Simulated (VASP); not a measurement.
# Sr(100): what the settings do to the level below the vacuum, part 4 of 5

How far does the level below the vacuum of Sr(100) depend on the numerical settings, and how far on the functional?

VASP 6.6.1, plane waves and PAW; the level of theory is named at each step.

So far, highest filled level below the vacuum (eV): step 2 (the base run) 2.51; step 3 (another mesh, mesh points along a 3, k-mesh 3×3×1) 2.53; step 11 (a lower cutoff, ENCUT 210) 2.50.

## 12. A lower cutoff, ENCUT 280

Level of this step: PBEsol; plane waves and PAW (Sr_sv) (VASP).

INCAR

```
SYSTEM = Sr
PREC = Normal
ENCUT = 280
EDIFF = 1E-06
NELM = 120
ISMEAR = 1
SIGMA = 0.1
LREAL = .FALSE.
ALGO = Normal
GGA = PS
NBANDS = 43
LORBIT = 11
LWAVE = .FALSE.
LCHARG = .FALSE.
KPAR = 4
IDIPOL = 3
LDIPOL = .TRUE.
DIPOL = 0.5 0.5 0.5
LVHAR = .TRUE.
LVACPOTAV = .TRUE.
```

POSCAR

```
Sr
1.0
    4.2992092296      0.0000000000      0.0000000000
    0.0000000000      4.2992092296      0.0000000000
    0.0000000000      0.0000000000     36.2400000000
Sr
7
Direct
    0.0000000000      0.0000000000      0.2483443709
    0.5000000000      0.5000000000      0.3322295806
    0.0000000000      0.0000000000      0.4161147903
    0.5000000000      0.5000000000      0.5000000000
    0.0000000000      0.0000000000      0.5838852097
    0.5000000000      0.5000000000      0.6677704194
    0.0000000000      0.0000000000      0.7516556291
```

KPOINTS

```
Automatic mesh
0
Gamma
6 6 1
0 0 0
```

Potentials, in the order of the species: Sr_sv (PBE family, release 64).

The run is started by

```
$ mpirun -np 4 vasp_std
```

The program printed:

```text
[... set-up lines as in an earlier step ...]
 entering main loop
       N       E                     dE             d eps       ncg     rms          rms(c)
DAV:   1     0.297939222406E+03    0.29794E+03   -0.25999E+04  1276   0.808E+02
DAV:   2     0.250754093077E+02   -0.27286E+03   -0.26903E+03   973   0.233E+02
DAV:   3    -0.824332269893E+01   -0.33319E+02   -0.32978E+02  1280   0.461E+01
DAV:   4    -0.124338868831E+02   -0.41906E+01   -0.41666E+01  1437   0.178E+01
[...]
DAV:  28    -0.118789374418E+02   -0.46459E-05   -0.71759E-07   618   0.241E-03    0.244E-03
DAV:  29    -0.118789390180E+02   -0.15762E-05   -0.13022E-07   575   0.876E-04    0.125E-03
DAV:  30    -0.118789394817E+02   -0.46374E-06   -0.20322E-08   575   0.395E-04
 [... a notice as in an earlier step ...]

   1 F= -.11878939E+02 E0= -.11874623E+02  d E =-.129508E-01
```

Wall time 21 s (4 MPI ranks of Intel Xeon 6975P-C (Granite Rapids), shared host); peak memory 1.1 GiB; 80 s of CPU time.

OUTCAR, selected parts (step 12):

```text
  Total       -2.7580106     -2.7580106     -2.6111327      0.0000000      0.0000000     -0.0000000
  in kB       -6.5969190     -6.5969190     -6.2456001      0.0000000      0.0000000     -0.0000000
  external PRESSURE =      -6.4798127 kB  Pullay stress =       0.0000000 kB

 POSITION                                       TOTAL-FORCE (eV/Angst)
 -----------------------------------------------------------------------------------
      0.00000      0.00000      9.00000        -0.000000     -0.000000      0.154568
      2.14960      2.14960     12.04000        -0.000000     -0.000000     -0.050363
      0.00000      0.00000     15.08000        -0.000000      0.000000      0.019854
      2.14960      2.14960     18.12000        -0.000000      0.000000      0.000000
      0.00000      0.00000     21.16000         0.000000      0.000000     -0.019854
      2.14960      2.14960     24.20000        -0.000000     -0.000000      0.050363
      0.00000      0.00000     27.24000         0.000000      0.000000     -0.154568
 -----------------------------------------------------------------------------------
    total drift:                                0.000000     -0.000000      0.000000

  FREE ENERGIE OF THE ION-ELECTRON SYSTEM (eV)
  ---------------------------------------------------
  free  energy   TOTEN  =       -11.8789394817 eV

  energy  without entropy=      -11.8659886583  energy(sigma->0) =      -11.87462254

[... 1 part as in an earlier step ...]

[... 2 further parts left out ...]
[key lines of the parts left out:]
E-fermi :  -0.1092
```

Numbers from this step:

```yaml
free_energy_toten: -11.88 eV
energy_at_zero_smearing: -11.87 eV
fermi_energy: -0.1092 eV
vacuum_levels: 2.393, 2.393 eV
work_functions_of_the_upper_and_lower_face: 2.502, 2.502 eV
highest_filled_level_below_the_vacuum: 2.502 eV
```

Against the base run its depth below the vacuum changes by -0.00 eV and the energy by -2.5 meV an atom.

## 13. Another smearing width, SIGMA 0.02

The width trades sharpness at the Fermi level against the mesh needed.

Edit INCAR of step 12 so:

```diff
@@ -2,3 +2,3 @@
 PREC = Normal
-ENCUT = 280
+ENCUT = 350
 EDIFF = 1E-06
@@ -6,3 +6,3 @@
 ISMEAR = 1
-SIGMA = 0.1
+SIGMA = 0.02
 LREAL = .FALSE.
```

POSCAR is that of step 12.

KPOINTS is that of step 12.

The run is started by

```
$ mpirun -np 4 vasp_std
```

The program printed:

```text
[... set-up lines as in an earlier step ...]
 entering main loop
       N       E                     dE             d eps       ncg     rms          rms(c)
DAV:   1     0.367995436045E+03    0.36800E+03   -0.27602E+04  1180   0.944E+02
DAV:   2     0.312535918108E+02   -0.33674E+03   -0.33160E+03   973   0.260E+02
DAV:   3    -0.712979763008E+01   -0.38383E+02   -0.38072E+02  1189   0.534E+01
DAV:   4    -0.123846594173E+02   -0.52549E+01   -0.52220E+01  1501   0.202E+01
[...]
DAV:  23    -0.118528365496E+02   -0.12126E-04   -0.20122E-05   832   0.877E-03    0.213E-02
DAV:  24    -0.118528454689E+02   -0.89193E-05   -0.33961E-06   720   0.572E-03    0.206E-02
DAV:  25    -0.118528460108E+02   -0.54198E-06   -0.24976E-06   728   0.439E-03
 [... a notice as in an earlier step ...]

   1 F= -.11852846E+02 E0= -.11852354E+02  d E =-.147719E-02
```

Wall time 28 s (4 MPI ranks); peak memory 1.3 GiB; 1.8 min of CPU time.

Parts of OUTCAR (step 13):

```text
  Total       -2.4900051     -2.4900051     -2.4918547      0.0000000      0.0000000      0.0000000
  in kB       -5.9558736     -5.9558736     -5.9602977      0.0000000      0.0000000      0.0000000
  external PRESSURE =      -5.9573483 kB  Pullay stress =       0.0000000 kB

 POSITION                                       TOTAL-FORCE (eV/Angst)
 -----------------------------------------------------------------------------------
      0.00000      0.00000      9.00000         0.000000     -0.000000      0.158310
      2.14960      2.14960     12.04000        -0.000000     -0.000000     -0.047862
      0.00000      0.00000     15.08000        -0.000000     -0.000000      0.024692
      2.14960      2.14960     18.12000        -0.000000     -0.000000      0.000000
      0.00000      0.00000     21.16000         0.000000     -0.000000     -0.024692
      2.14960      2.14960     24.20000        -0.000000      0.000000      0.047862
      0.00000      0.00000     27.24000        -0.000000      0.000000     -0.158310
 -----------------------------------------------------------------------------------
    total drift:                                0.000000      0.000000      0.000000

  FREE ENERGIE OF THE ION-ELECTRON SYSTEM (eV)
  ---------------------------------------------------
  free  energy   TOTEN  =       -11.8528460108 eV

  energy  without entropy=      -11.8513688164  energy(sigma->0) =      -11.85235361

[... 2 parts as in an earlier step ...]

[... 1 further part left out ...]
[key lines of the parts left out:]
E-fermi :  -0.1055
```

This step gave:

```yaml
electronic_cycles: 25
free_energy_toten: -11.85 eV
energy_at_zero_smearing: -11.85 eV
fermi_energy: -0.1055 eV
vacuum_levels: 2.387, 2.387 eV
work_functions_of_the_upper_and_lower_face: 2.493, 2.493 eV
highest_filled_level_below_the_vacuum: 2.493 eV
```

Against the base run its depth below the vacuum changes by -0.01 eV and the energy by +0.7 meV an atom.

## 14. Another smearing width, SIGMA 0.4

Edit INCAR of step 13 so:

```diff
@@ -6,3 +6,3 @@
 ISMEAR = 1
-SIGMA = 0.02
+SIGMA = 0.4
 LREAL = .FALSE.
```

POSCAR is that of step 13.

KPOINTS is that of step 13.

The run is started by

```
$ mpirun -np 4 vasp_std
```

The program printed:

```text
[... set-up lines as in an earlier step ...]
 entering main loop
       N       E                     dE             d eps       ncg     rms          rms(c)
DAV:   1     0.368008638239E+03    0.36801E+03   -0.27602E+04  1180   0.944E+02
DAV:   2     0.312675501700E+02   -0.33674E+03   -0.33168E+03   973   0.260E+02
DAV:   3    -0.715575022693E+01   -0.38423E+02   -0.38031E+02  1189   0.533E+01
DAV:   4    -0.123981147409E+02   -0.52424E+01   -0.52108E+01  1501   0.202E+01
[...]
DAV:  47    -0.118710131372E+02    0.13314E-05    0.13301E-05   500   0.738E-06    0.531E-03
DAV:  48    -0.118710119894E+02    0.11478E-05    0.11470E-05   484  -0.118E-05    0.568E-03
DAV:  49    -0.118710110513E+02    0.93814E-06    0.94980E-06   484   0.397E-06
 [... a notice as in an earlier step ...]

 -----------------------------------------------------------------------------
|                                                                             |
|               ----> ADVICE to this user running VASP <----                  |
|                                                                             |
|     Your highest band is occupied at some k-points! Unless you are          |
|     performing a calculation for an insulator or semiconductor, without     |
|     unoccupied bands, you have included TOO FEW BANDS!! Please increase     |
|     the parameter NBANDS in file INCAR to ensure that the highest band      |
|     is unoccupied at all k-points. It is always recommended to include      |
|     a few unoccupied bands to accelerate the convergence of                 |
|     molecular-dynamics runs (even for insulators or semiconductors),        |
|     since the presence of unoccupied bands improves wavefunction            |
|     prediction and helps to suppress 'band-crossings'.                      |
|                                                                             |
 -----------------------------------------------------------------------------

   1 F= -.11871011E+02 E0= -.11882515E+02  d E =0.345129E-01
```

The job ended after 45 s (4 MPI ranks; peak memory 1.3 GiB; 2.9 min of CPU time).

Parts of OUTCAR (step 14):

```text
  Total       -2.4462597     -2.4462597     -2.0014613      0.0000000      0.0000000     -0.0000000
  in kB       -5.8512385     -5.8512385     -4.7873196      0.0000000      0.0000000     -0.0000000
  external PRESSURE =      -5.4965988 kB  Pullay stress =       0.0000000 kB

 POSITION                                       TOTAL-FORCE (eV/Angst)
 -----------------------------------------------------------------------------------
      0.00000      0.00000      9.00000         0.000000     -0.000000      0.140315
      2.14960      2.14960     12.04000         0.000000     -0.000000     -0.047375
      0.00000      0.00000     15.08000        -0.000000      0.000000     -0.002914
      2.14960      2.14960     18.12000         0.000000     -0.000000      0.000000
      0.00000      0.00000     21.16000        -0.000000      0.000000      0.002914
      2.14960      2.14960     24.20000         0.000000      0.000000      0.047375
      0.00000      0.00000     27.24000         0.000000      0.000000     -0.140315
 -----------------------------------------------------------------------------------
    total drift:                                0.000000      0.000000      0.000000

  FREE ENERGIE OF THE ION-ELECTRON SYSTEM (eV)
  ---------------------------------------------------
  free  energy   TOTEN  =       -11.8710110513 eV

  energy  without entropy=      -11.9055239980  energy(sigma->0) =      -11.88251537

[... 2 parts as in an earlier step ...]

[... 1 further part left out ...]
[key lines of the parts left out:]
E-fermi :  -0.1213
```

This step gave:

```
electronic cycles                          : 49
free energy (TOTEN)                        : -11.87 eV
energy at zero smearing                    : -11.88 eV
Fermi energy                               : -0.1213 eV
vacuum levels                              : 2.375, 2.375 eV
work functions of the upper and lower face : 2.496, 2.496 eV
highest filled level below the vacuum      : 2.496 eV
```

Against the base run its depth below the vacuum changes by -0.01 eV and the energy by -3.7 meV an atom.

The program warns that the highest band is occupied in this run, so too few bands may distort its numbers.

## 15. The ladder

Times are for 4 MPI ranks of Intel Xeon 6975P-C (Granite Rapids), shared host. The series side by side:

```tsv
no.	run	electronic cycles	cutoff used less the lowest (eV)	highest filled level below the vacuum (eV)	time	memory (GiB)
1	base run	32	140	2.505	32 s	1.3
2	series over the cutoff	30	0	2.498	12 s	0.85
3	series over the cutoff	30	70	2.502	21 s	1.1
4	series over the smearing	25	140	2.493	28 s	1.3
5	series over the smearing	49	140	2.496	45 s	1.3
```

## 16. Another level, functional LDA, disp none

This step: LDA; plane waves and PAW (Sr_sv) (VASP 6.6.1).

Beside the numerical settings stands the choice of exchange and correlation.

Edit INCAR of step 14 so:

```diff
@@ -6,6 +6,6 @@
 ISMEAR = 1
-SIGMA = 0.4
+SIGMA = 0.1
 LREAL = .FALSE.
 ALGO = Normal
-GGA = PS
+GGA = CA
 NBANDS = 43
```

POSCAR is that of step 14.

KPOINTS is that of step 14.

The run is started by

```
$ mpirun -np 4 vasp_std
```

The program printed:

```text
[banner, memory and clock lines left out]
running    4 mpi-ranks, on    1 nodes
 distrk:  each k-point on    1 cores,    4 groups
 distr:  one band on    1 cores,    1 groups

 POSCAR found type information on POSCAR Sr
 POSCAR found :  1 types and       7 ions
 [... a notice as in an earlier step ...]

 LDA part: xc-table for (Slater(with rela. corr.)+CA(PZ))
 , standard interpolation
 POSCAR, INCAR and KPOINTS ok, starting setup
 FFT: planning ... GRIDC
 FFT: planning ... GRID_SOFT
 FFT: planning ... GRID
 WAVECAR not read
 entering main loop
       N       E                     dE             d eps       ncg     rms          rms(c)
DAV:   1     0.366303766685E+03    0.36630E+03   -0.27600E+04  1180   0.944E+02
DAV:   2     0.308839849868E+02   -0.33542E+03   -0.33032E+03   973   0.260E+02
DAV:   3    -0.748813176304E+01   -0.38372E+02   -0.38030E+02  1213   0.532E+01
[... 15 lines left out ...]
DAV:  19    -0.123113351379E+02   -0.28830E-03   -0.47993E-04  1128   0.658E-02    0.951E-02
DAV:  20    -0.123113513346E+02   -0.16197E-04   -0.88851E-05  1128   0.281E-02    0.517E-02
DAV:  21    -0.123114688313E+02   -0.11750E-03   -0.35933E-05  1096   0.177E-02    0.405E-02
DAV:  22    -0.123115403870E+02   -0.71556E-04   -0.27154E-05   976   0.190E-02    0.195E-02
DAV:  23    -0.123115986216E+02   -0.58235E-04   -0.23277E-05   840   0.113E-02    0.118E-02
DAV:  24    -0.123116433524E+02   -0.44731E-04   -0.16715E-05   914   0.956E-03    0.155E-02
DAV:  25    -0.123116462434E+02   -0.28910E-05   -0.20136E-06   720   0.526E-03    0.119E-02
DAV:  26    -0.123116520592E+02   -0.58158E-05   -0.29312E-06   656   0.655E-03    0.879E-03
DAV:  27    -0.123116567042E+02   -0.46450E-05   -0.15327E-06   666   0.419E-03    0.131E-02
DAV:  28    -0.123116581750E+02   -0.14707E-05   -0.73407E-07   613   0.386E-03    0.576E-03
DAV:  29    -0.123116615730E+02   -0.33981E-05   -0.78025E-07   602   0.311E-03    0.221E-03
DAV:  30    -0.123116659501E+02   -0.43770E-05   -0.45388E-07   618   0.151E-03    0.148E-03
DAV:  31    -0.123116682223E+02   -0.22722E-05   -0.12500E-07   575   0.897E-04    0.217E-03
DAV:  32    -0.123116699810E+02   -0.17587E-05   -0.84277E-08   567   0.690E-04    0.228E-03
DAV:  33    -0.123116712770E+02   -0.12960E-05   -0.48720E-08   556   0.639E-04    0.147E-03
DAV:  34    -0.123116719930E+02   -0.71602E-06   -0.53099E-08   558   0.960E-04
 [... a notice as in an earlier step ...]

   1 F= -.12311672E+02 E0= -.12309350E+02  d E =-.696676E-02
```

It took 31 s on 4 MPI ranks; peak memory 1.1 GiB.

Parts of OUTCAR (step 16):

```text
   NELECT =      70.0000    total number of electrons

 E-fermi :  -0.2078

 k-point     1 :       0.0000    0.0000    0.0000
  band No.  band energies     occupation
    ...
     31      -3.1877      2.00000
     32      -2.6854      2.00000
     33      -2.0879      2.00000
     34      -1.4957      2.00000
     35      -1.0423      2.00000
     36       0.1055     -0.00009
     37       0.1733     -0.00000
     38       0.1759     -0.00000
     39       0.1919     -0.00000
     40       0.3918     -0.00000
    ...

  Total       -4.1477881     -4.1477881     -3.9742057      0.0000000     -0.0000000     -0.0000000
  in kB       -9.9211449     -9.9211449     -9.5059509      0.0000000     -0.0000000     -0.0000000
  external PRESSURE =      -9.7827469 kB  Pullay stress =       0.0000000 kB

 POSITION                                       TOTAL-FORCE (eV/Angst)
 -----------------------------------------------------------------------------------
      0.00000      0.00000      9.00000         0.000000      0.000000      0.243779
      2.14960      2.14960     12.04000         0.000000      0.000000     -0.052225
      0.00000      0.00000     15.08000        -0.000000     -0.000000      0.019695
      2.14960      2.14960     18.12000        -0.000000     -0.000000     -0.000000
      0.00000      0.00000     21.16000        -0.000000     -0.000000     -0.019695
      2.14960      2.14960     24.20000        -0.000000     -0.000000      0.052225
      0.00000      0.00000     27.24000        -0.000000      0.000000     -0.243779
 -----------------------------------------------------------------------------------
    total drift:                                0.000000      0.000000      0.000000

  FREE ENERGIE OF THE ION-ELECTRON SYSTEM (eV)
  ---------------------------------------------------
  free  energy   TOTEN  =       -12.3116719930 eV

  energy  without entropy=      -12.3047052285  energy(sigma->0) =      -12.30934974

 vacuum level on the upper side and lower side of the slab         2.377         2.377

[... 9 parts as in an earlier step ...]

[... 9 further parts left out ...]
```

The PAW data sets were made with PBE, though LDA sets exist; this is a small mismatch.

Numbers from this step:

| Property | Result |
| --- | --- |
| electronic cycles | 34 |
| free energy (TOTEN) | -12.31 eV |
| energy at zero smearing | -12.31 eV |
| Fermi energy | -0.2078 eV |
| vacuum levels | 2.377, 2.377 eV |
| work functions of the upper and lower face | 2.585, 2.585 eV |
| highest filled level below the vacuum | 2.585 eV |

Force by atom:

```tsv
atom	x (eV/Å)	y (eV/Å)	z (eV/Å)	size
Sr1	0.000	0.000	0.244	0.244
Sr2	0.000	0.000	-0.052	0.052
Sr3	0.000	0.000	0.020	0.020
Sr4	0.000	0.000	0.000	0.000
Sr5	0.000	0.000	-0.020	0.020
Sr6	0.000	0.000	0.052	0.052
Sr7	0.000	0.000	-0.244	0.244
```

Against the base run its depth below the vacuum changes by +0.08 eV.

## A check: too few bands

The log of the single point in step 14 has this warning:

```text
 -----------------------------------------------------------------------------
|                                                                             |
|               ----> ADVICE to this user running VASP <----                  |
|                                                                             |
|     Your highest band is occupied at some k-points! Unless you are          |
|     performing a calculation for an insulator or semiconductor, without     |
|     unoccupied bands, you have included TOO FEW BANDS!! Please increase     |
|     the parameter NBANDS in file INCAR to ensure that the highest band      |
|     is unoccupied at all k-points. It is always recommended to include      |
|     a few unoccupied bands to accelerate the convergence of                 |
|     molecular-dynamics runs (even for insulators or semiconductors),        |
|     since the presence of unoccupied bands improves wavefunction            |
|     prediction and helps to suppress 'band-crossings'.                      |
|                                                                             |
 -----------------------------------------------------------------------------
```

With 43 bands, the top one holds electrons at some k points. With no empty band above it, the run can't tell whether further states should hold some too. If they should, the Fermi level and all that follows from it are off.

The log of the same run has this warning:

```text
 -----------------------------------------------------------------------------
|                                                                             |
|           W    W    AA    RRRRR   N    N  II  N    N   GGGG   !!!           |
|           W    W   A  A   R    R  NN   N  II  NN   N  G    G  !!!           |
|           W    W  A    A  R    R  N N  N  II  N N  N  G       !!!           |
|           W WW W  AAAAAA  RRRRR   N  N N  II  N  N N  G  GGG   !            |
|           WW  WW  A    A  R   R   N   NN  II  N   NN  G    G                |
|           W    W  A    A  R    R  N    N  II  N    N   GGGG   !!!           |
|                                                                             |
|     Did not find any points to average over, which means that no vacuum     |
|     field-free region was found. Please increase the size of  your cell     |
|     in the dimension of the dipole correction to obtain accurate            |
|     workfunction values.                                                    |
|                                                                             |
 -----------------------------------------------------------------------------
```

Levels are measured from the potential in the vacuum, so it has to be flat there. Widening the vacuum shows whether it was wide enough.

The rerun has more bands and has 16 Å more vacuum, with the slab unchanged. Changes to INCAR:

```diff
-NBANDS = 43
+NBANDS = 72
```

Started by `mpirun -np 4 vasp_std`, it ends with:

```text
DAV:  41    -0.118703960733E+02   -0.38155E-05   -0.19178E-07  1328   0.134E-03    0.309E-03
DAV:  42    -0.118703972019E+02   -0.11285E-05   -0.69336E-08  1384   0.664E-04    0.266E-03
DAV:  43    -0.118703975896E+02   -0.38768E-06   -0.25563E-08  1288   0.489E-04
```

Before and after:

| run | bands | cell height (Å) | work function, upper face (eV) | wall time |
| --- | --- | --- | --- | --- |
| first run | 43 | 36.2 | 2.496 | 45 s |
| the same again | 43 | 36.2 | 2.496 | 90 s |
| test | 56 | 44.2 | 2.496 | 88 s |
| rerun | 72 | 52.2 | 2.495 | 2.3 min |

The last two rows agree within 0.001 eV, so these results are converged in these settings to about that. The warning on the bands is gone from the rerun's log. The rerun's log still has the warning on the vacuum. The first run was on 4 MPI ranks of Intel Xeon 6975P-C (Granite Rapids), shared host. The new runs used another build of VASP 6.6.1, on 4 MPI ranks of AMD EPYC (Zen 3) in a virtual machine, shared host.

The work function at the upper face goes from 2.496 to 2.495 eV (0.0 %). The other numbers above are still those of the first settings.

(Part 4 of 5 ends here.)

[Lines on the potential files, build, host, timing and source positions are cut from VASP's logs without a mark.]

[Logs are printed without paths, hosts, clocks, repeated set-up lines and the standing remarks that a program may print on its own settings, such as how far it seeks lower states.]

[Hosts, paths, dates, database ids (printed as entryN), source tags and the programs' standing remarks are cut or masked in the printed files.]

[Runs that stopped without an error message from VASP are left out.]

[In band tables of VASP the shares of atoms and orbitals are scaled to a sum of 1 inside the atoms' spheres.]
